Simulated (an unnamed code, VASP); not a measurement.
# Te: VASP beside the unnamed code, part 2 of 2

Wanted: the spread between two codes on one cell, functional and k mesh. The cell is taken from a series of runs on this material, whose earlier steps may have relaxed, scaled, displaced or heated it; both programs get it as it stands.

VASP 6.6.1 and the unnamed code.

So far: The structure; VASP: G0W0 gap, PBE0 form with 20 % exact exchange with an exact-exchange share of 0.2.

## (3) the unnamed code: G0W0 gap, PBE0 form with 20 % exact exchange with an exact-exchange share of 0.2

Level of this step: the unnamed code beside VASP: G0W0 on Kohn-Sham DFT, plane waves, PBE0 form with 20 % exact exchange (unnamed code).

The unnamed code runs on its PAW soft_1 files.

The same cell, functional and mesh now go to the unnamed code, which takes its cutoff from its data sets.

input.yaml

```yaml
crystal:
  lattice:
    - [4.4572, 0.0, 0.0]
    - [-2.2286, 3.8600484297, 0.0]
    - [0.0, 0.0, 5.929]
  atoms:
    - { symbol: Te, position: [0.2633, 0.0, 0.3333333333] }
    - { symbol: Te, position: [0.0, 0.2633, 0.6666666667] }
    - { symbol: Te, position: [0.7367, 0.7367, 0.0] }
kpoints:
  mp_grid: { grid: [6, 6, 4] }
hamiltonian:
  xc: { exchange: pbe, correlation: pbe, exx: { coeff: 0.2 } }
  pseudopotentials: { kind: paw, paw: { folder: soft_1 } }
scf:
  occupations: { method: fixed }
gw:
  n_empty_bands: 425
  ecut_chi: 150.0
  qp_bands: [v2, c2]
  qp_kpoints: band_edges
  screening: { model: contour_deformation }
```

Launch:

```bash
$ dft run input.yaml --threads 2 --pin off --max-ram 73728MiB --backend cuda --events-out ev --progress --plain --runs-dir out --devices 1 --max-vram 13GiB
```

Numbers of over 12 decimals in the logs are rounded to 6 here.

The program printed:

```text
GPUs: using 1 of 1 available (devices: 1).
Engine: dft, x86_64-unknown-linux-gnu
Pseudopotentials: kind: paw
Pseudopotential: Te, paw, valence charge 16, recommended cutoff 420 eV (normal), soft_1/Te.paw
Functional definition: unnamed
  parameter a_1 = 0.2
  exchange = (1 - a_1)*pbe_x + a_1*exact_x
  correlation = pbe_c
davidson cushion auto → on  (no smearing: the cushion is to keep the highest requested band from converging to the state above it; pin scf.eigensolver.cushion to override)
device memory: the entry about to start is reckoned to put 1.0 GiB on a device that reports 50.0 GiB free (of which the cap on the GPU budget leaves the run 13.0 GiB)
GPU FFT provider: cuFFT
GPU libraries: cuBLAS 13.8.2, cuFFT 12.4.0, cuSOLVER 12.3.4
Crystal: 3 atoms, lattice volume = 102.008 Å³
Basis set: ecut = 420 eV, 2017 PW (Γ)
Bands: 29, of which v1, the nominal top of the filled ones, is band 24 counted from 1 (23 counted from 0)
Symmetry: 6 space group operations
Space group: P3121 (ITA 152), of the structure as read, at distance tolerance 4.7e-5 Å
k-points: 24 of 144 (time reversal used)
Non-local potential: Te, projectors of the file, l = 0: 2, l = 1: 2, l = 2: 2, l = 3: 1
PAW form: soft (Blöchl's): semilocal exchange-correlation on the pseudo side does not see the compensation charge
PAW frozen core: Te, regenerated for the run's functional, and the local potential with it (the file was generated under x = pbe(κ = 0.804, μ = 0.219515), c = pbe(β = 0.066725))
PAW one-centre angular grid: Te, 590 points (default); XC on 64 Gauss nodes
Initial density: superposition of atomic densities (chi_scale 0.1, normalization cell)
Initial wavefunctions: pseudopotential atomic-orbital guess
GPU buffer pool allocated for 36000 grid points (all kernels)
GPU transforms: local potential and band sums: pruned to the plane-wave sphere, on 30×30×40
Functional: x = pbe(κ = 0.804, μ = 0.219515), c = pbe(β = 0.066725), warm-up for x = 0.8 pbe(κ = 0.804, μ = 0.219515) + 0.2 exact, c = pbe(β = 0.066725)
iter 1 solved again at ethr=4.09e-4 eV; its pass at ethr=1.00e-1 eV (dr2=1.96e-1 eV) is discarded
SCF iter   1: F=—  HF=-20940.144150 eV  |F-HF|=—  |Δ(HF+E_count)|=         —  Δρ=1.60e-2  dr2=1.91e-1  ethr=4.09e-4  ⟨swp⟩=6.4  Hψ=4207  notcnv=0
preconditioner: auto → none  [insulator: Δε(μ)=0.240 eV  Ē_g=8.688 eV  n_scr=22 (ndim 8)  ℏωp=15.6 eV  f_vac=0.011]
SCF iter   2: F=—  HF=-20940.127658 eV  |F-HF|=—  |Δ(HF+E_count)|=   1.65e-2  Δρ=7.41e-3  dr2=3.74e-2  ethr=3.98e-4  ⟨swp⟩=2.0  Hψ=1536  notcnv=0
iter 3 solved again at ethr=6.23e-6 eV; its pass at ethr=7.80e-5 eV (dr2=2.99e-3 eV) is discarded
SCF iter   3: F=—  HF=-20940.129997 eV  |F-HF|=—  |Δ(HF+E_count)|=   2.34e-3  Δρ=1.49e-3  dr2=3.00e-3  ethr=6.23e-6  ⟨swp⟩=3.1  Hψ=3381  notcnv=0
SCF iter   4: F=—  HF=-20940.129230 eV  |F-HF|=—  |Δ(HF+E_count)|=   7.68e-4  Δρ=4.24e-4  dr2=9.02e-5  ethr=6.23e-6  ⟨swp⟩=3.2  Hψ=1984  notcnv=0
SCF iter   5: F=—  HF=-20940.129257 eV  |F-HF|=—  |Δ(HF+E_count)|=   2.78e-5  Δρ=9.73e-5  dr2=9.51e-6  ethr=1.88e-7  ⟨swp⟩=3.8  Hψ=2189  notcnv=0
SCF iter   6: F=-20940.129251 eV  HF=-20940.129251 eV  |F-HF|=2.95e-7  |Δ(HF+E_count)|=   6.01e-6  Δρ=2.09e-5  dr2=4.47e-7  ethr=1.98e-8  ⟨swp⟩=3.0  Hψ=2225  notcnv=0
SCF 1 stopped early in 6 iterations: F = -20940.129251 eV  dr2 = 4.47e-7
  greatest PAW one-centre occupation: 0.998 electrons in one spin orbital (limit 2), on the Te atom at site 2 (counted from 0), in its partial waves of l = 2
device memory: the entry about to start is reckoned to put 1.5 GiB (of the 1.6 GiB reckoned in all, the device holds 0.1 GiB already) on a device that reports 50.4 GiB free (of which the cap on the GPU budget leaves the run 12.9 GiB)
GPU FFT provider: cuFFT
GPU libraries: cuBLAS 13.8.2, cuFFT 12.4.0, cuSOLVER 12.3.4
Initial density: handed on by an earlier stage of this run
Initial wavefunctions: those handed on with the density
GPU buffer pool allocated for 36000 grid points (all kernels)
GPU transforms: local potential and band sums: pruned to the plane-wave sphere, on 30×30×40
Functional: x = 0.8 pbe(κ = 0.804, μ = 0.219515) + 0.2 exact, c = pbe(β = 0.066725)
Exchange kernel: α = 0.2000, full range, Wigner–Seitz truncation, v(0) = 20656.4841 eV·Å³, q-mesh 6×6×4, nearest image of the exchange supercell L = 23.72 Å, pair-density grid 20×20×27, without the augmentation charges, whose exchange is taken in its separable form by FFT convolution over the k-point mesh (sized by the pseudopotential files, 27×27×40 at the most), smooth part of the exact exchange by density-matrix convolution in up to 4.44 GiB of GPU memory as planned if the GPU has room (build and FFT work areas not counted)
Frozen-core exchange: fock
SCF iter   1: F=—  HF=-20948.514667 eV  |F-HF|=—  |Δ(HF+E_count)|=         —  Δρ=3.06e-3  dr2=7.96e-3  ethr=9.30e-9  ⟨swp⟩=10.2  Hψ=4456  notcnv=0
[...]
SCF iter   3: F=-20948.525179 eV  HF=-20948.525179 eV  |F-HF|=3.96e-9  |Δ(HF+E_count)|=   2.95e-8  Δρ=7.35e-6  dr2=2.60e-8  ethr=3.39e-10  ⟨swp⟩=3.0  Hψ=1616  notcnv=0
SCF 3 converged in 3 iterations: F = -20948.525179 eV  dr2 = 2.60e-8
  greatest PAW one-centre occupation: 0.998 electrons in one spin orbital (limit 2), on the Te atom at site 1 (counted from 0), in its partial waves of l = 2
[...]
Exchange-term sweep: 21 of 24 (spin, k) points
Exchange-term sweep: 22 of 24 (spin, k) points
Exchange-term sweep: 23 of 24 (spin, k) points
Exchange-term sweep: 24 of 24 (spin, k) points
G₀W₀ screening: q 1/24
[... further progress lines ...]
hybrid SCF converged: 2 outer / 9 inner (+6 warm-up), last move |dexx| = 7.05e-7 eV, tail = 7.63e-8 eV
Stability not checked: this state was not tested for a lower state beside it, because the functional holds exact exchange (a hybrid, or Hartree-Fock), whose exchange loop this test does not read (fock_operator; see scf.lower_state_search)
Free energy (F): -20948.525179 eV
Frozen-core exchange: fock
Harris-Foulkes:  -20948.525179 eV  (|F-HF|=3.96e-9)
Internal energy: -20948.525179 eV  (E = F + TS)
E sigma→0 (E₀):  -20948.525179 eV
Fermi energy:    8.235381 eV
--- Per-component energies (eV) ---
  E_band       = -897.189053
  E_kinetic    = 514.034328
  E_local      = -4941.256410  (includes V_loc(G=0)·N_el)
  E_nonlocal   = 190.799110
  E_hartree    = 2459.398495
  E_xc         = -300.163090
  E_vxc        = -250.309012  (∫ρ·V_xc dr)
  E_exx        = -123.840613  (= α·E_x^exact, valence–valence)
  E_paw        = -13960.191390  (= ΣΔE_a)
  E_vpaw       = -1081.574106  (= ΣTr[D̂ρ^β])
  E_aug_tail   = 0.000271  (compensation charges beyond the density's cutoff)
  E_ewald      = -4786.899832
  E_core_change = -0.406048  (= ΣΔE_core)
  E_smearing   = -0.000000  (= −TS)
  E_closure    = 0.000000  (closes the sum)
  Σ components = -20948.525179   (vs F -20948.525179, Δ=3.64e-12)
--- Band table (eV; the first three rows and the last of 24) ---
  k-point 0: bands = [... 20 lower, 5.2449, 6.3547, 6.3547, 7.3249, 10.1635, 10.1635]
  k-point 1: bands = [... 20 lower, 5.4928, 6.5114, 6.5999, 7.2581, 9.8219, 9.8343]
  k-point 2: bands = [... 20 lower, 5.3028, 6.6599, 7.0165, 7.0165, 9.5864, 9.6934]
  k-point 23: bands = [... 20 lower, 2.7028, 7.0563, 8.2354, 8.2354, 9.1935, 10.5702]
  guard bands above this table: 3 of the run's 29 bands. The solve was not asked for them (output.publish_guard_bands: true or output.eigenvalues: true publishes all)
--- G₀W₀: contour deformation, 7 samples at zero and on the imaginary axis and 1 off it, 144 q-points, 425 empty bands' worth ---
  eigenvalues of the whole cell's RPA ε∞ on this k-mesh (on a slab, of 1 + 4πα/V) = 19.0434, 19.0434, 23.6042; static W/v taken at q = 0 is 0.048541
  bands read: the sum over 449 bands ends inside a degenerate multiplet in 1 slot, whose members it reads at an even weight; the widest, k=0: bands 449 to 450 (counted from 1) at 1/2 each
  gw.qp_kpoints: band_edges: 11 of 24 stored k-points solved, in 1 pass; an edge of the gap read off the rows below is read off those points alone
    valence top: of the k-points left out ik 20 came nearest to being solved in a further pass, in band 24 (counted from 1, as in the quasiparticle table): it holds the edge there only if its correction is more favourable than any solved in that band by at least 0.538 eV; those differ by 0.055 eV
    conduction bottom: of the k-points left out ik 1 came nearest to being solved in a further pass, in band 26 (counted from 1, as in the quasiparticle table): it holds the edge there only if its correction is more favourable than any solved in that band by at least 0.525 eV; those differ by 0.077 eV
    ik  band        ε_KS         Σx   Σc(E_QP)       V_xc       Z   E_QP_lin       E_QP  E_QP is
     2    23      7.0165   -15.3778     1.1596   -14.1972  0.7586     6.9955     6.9955  root
     2    24      7.0165   -15.3778     1.1596   -14.1972  0.7586     6.9955     6.9955  root
     2    25      9.5864   -10.0966    -3.1796   -12.9386  0.7732     9.2504     9.2487  root
     2    26      9.6934    -9.5071    -3.4255   -12.5881  0.7808     9.3507     9.3489  root
     3    23      7.1826   -15.5132     1.0454   -14.4449  0.7615     7.1596     7.1596  root
     3    24      7.3546   -15.2694     0.9269   -14.3079  0.7648     7.3199     7.3200  root
     3    25      9.9608   -10.3930    -3.3857   -13.4521  0.7731     9.6359     9.6342  root
     3    26     10.0794   -10.3902    -3.4428   -13.4987  0.7692     9.7469     9.7451  root
     4    23      7.1123   -15.2931     1.0544   -14.2136  0.7613     7.0872     7.0872  root
     4    24      7.2848   -15.5691     0.8583   -14.6872  0.7647     7.2611     7.2611  root
     4    25      9.7679   -10.3047    -3.2199   -13.1879  0.7744     9.4328     9.4311  root
     4    26      9.9966   -10.0354    -3.4476   -13.1461  0.7748     9.6615     9.6597  root
     7    23      7.0912   -15.2267     0.8753   -14.3191  0.7645     7.0589     7.0589  root
     7    24      7.2870   -15.4950     0.9995   -14.4648  0.7635     7.2563     7.2563  root
     7    25     10.0189   -10.0861    -3.3745   -13.1227  0.7743     9.6827     9.6810  root
     7    26     10.2210    -9.8609    -3.4950   -13.0139  0.7727     9.8809     9.8789  root
     8    23      6.6808   -15.0223     1.0046   -14.0082  0.7583     6.6714     6.6714  root
     8    24      7.6684   -14.8656     0.5072   -14.3012  0.7722     7.6111     7.6112  root
     8    25      9.8798   -10.6095    -3.1483   -13.4250  0.7755     9.5487     9.5470  root
     8    26     10.5828    -9.9048    -3.4893   -13.0505  0.7692    10.2414    10.2392  root
    11    23      7.0053   -14.9241     0.8937   -13.9997  0.7636     6.9745     6.9745  root
    11    24      7.2728   -15.4999     0.9580   -14.5088  0.7644     7.2397     7.2397  root
    11    25     10.0083    -9.9840    -3.3440   -12.9844  0.7764     9.6665     9.6647  root
    11    26     10.1368    -9.7974    -3.4362   -12.8952  0.7744     9.8003     9.7984  root
[...]
19    23      6.9369   -15.0604     0.7994   -14.2464  0.7624     6.9222     6.9222  root
    19    24      7.8293   -15.1024     0.4686   -14.5773  0.7727     7.7727     7.7728  root
    19    25     10.0110   -10.8756    -3.2094   -13.7584  0.7716     9.6860     9.6844  root
    19    26     10.7762   -10.3114    -3.5081   -13.4807  0.7631    10.4398    10.4375  root
    23    23      8.2354   -15.4773     0.4417   -14.9600  0.7749     8.1597     8.1598  root
    23    24      8.2354   -15.4773     0.4417   -14.9600  0.7749     8.1597     8.1598  root
    23    25      9.1935   -10.6067    -3.1639   -13.4882  0.7795     8.9122     8.9112  root
    23    26     10.5702   -10.1309    -3.4849   -13.2946  0.7670    10.2510    10.2491  root
```

Elapsed: 1.7 min, on 1 × NVIDIA H100 80GB HBM3 (shared by up to 6 runs) with 2 threads of AMD EPYC 7R13 (Zen 3), shared host; peak memory 2.5 GiB.

## (4) Differences

Known differences besides the potentials themselves: exact exchange at q = 0 is treated differently, which shows on coarse meshes; VASP keeps PBE cores, the unnamed code makes them for the functional; fixed occupations in the unnamed code, narrow Gaussian smearing in VASP; the data sets hold 48 valence electrons in the unnamed code (on its PAW soft_1 files) and 18 in VASP; the cutoff is 420 eV in the unnamed code and 300 eV in VASP; the unnamed code integrates over frequency by contour deformation, VASP on a grid of NOMEGA points; the unnamed code's G0W0 levels solve the quasiparticle equation, VASP's are linearised. Total energies have different zeros and are not compared.

Compared:

```csv
quantity,unnamed code,VASP,difference
G0W0 gap on the mesh (eV),0.75,0.77,-0.02
Kohn-Sham gap under it (eV),0.96,0.95,0.00
```

## (5) What came out

| Quantity | Value |
| --- | --- |
| difference in G0W0 gap on the mesh (G0W0 gap, PBE0 form with 20 % exact exchange with an exact-exchange share of 0.2) | -0.019 eV |

**Reading.** The difference in G0W0 gap on the mesh is -0.019 eV (G0W0 gap, PBE0 form with 20 % exact exchange with an exact-exchange share of 0.2). The data sets hold unlike numbers of valence electrons (48 in the unnamed code and 18 in VASP), so part of the differences comes from the potentials. Such differences can come from data sets, numerical settings and the points named under the comparisons, not from the functional's error against experiment.

[Lines on the potential files, build, host, timing and source positions are cut from VASP's logs without a mark.]

[Logs are printed without paths, hosts, clocks, repeated set-up lines and the standing remarks that a program may print on its own settings, such as how far it seeks lower states.]

[Hosts, paths, dates, database ids (printed as entryN), source tags and the programs' standing remarks are cut or masked in the printed files.]
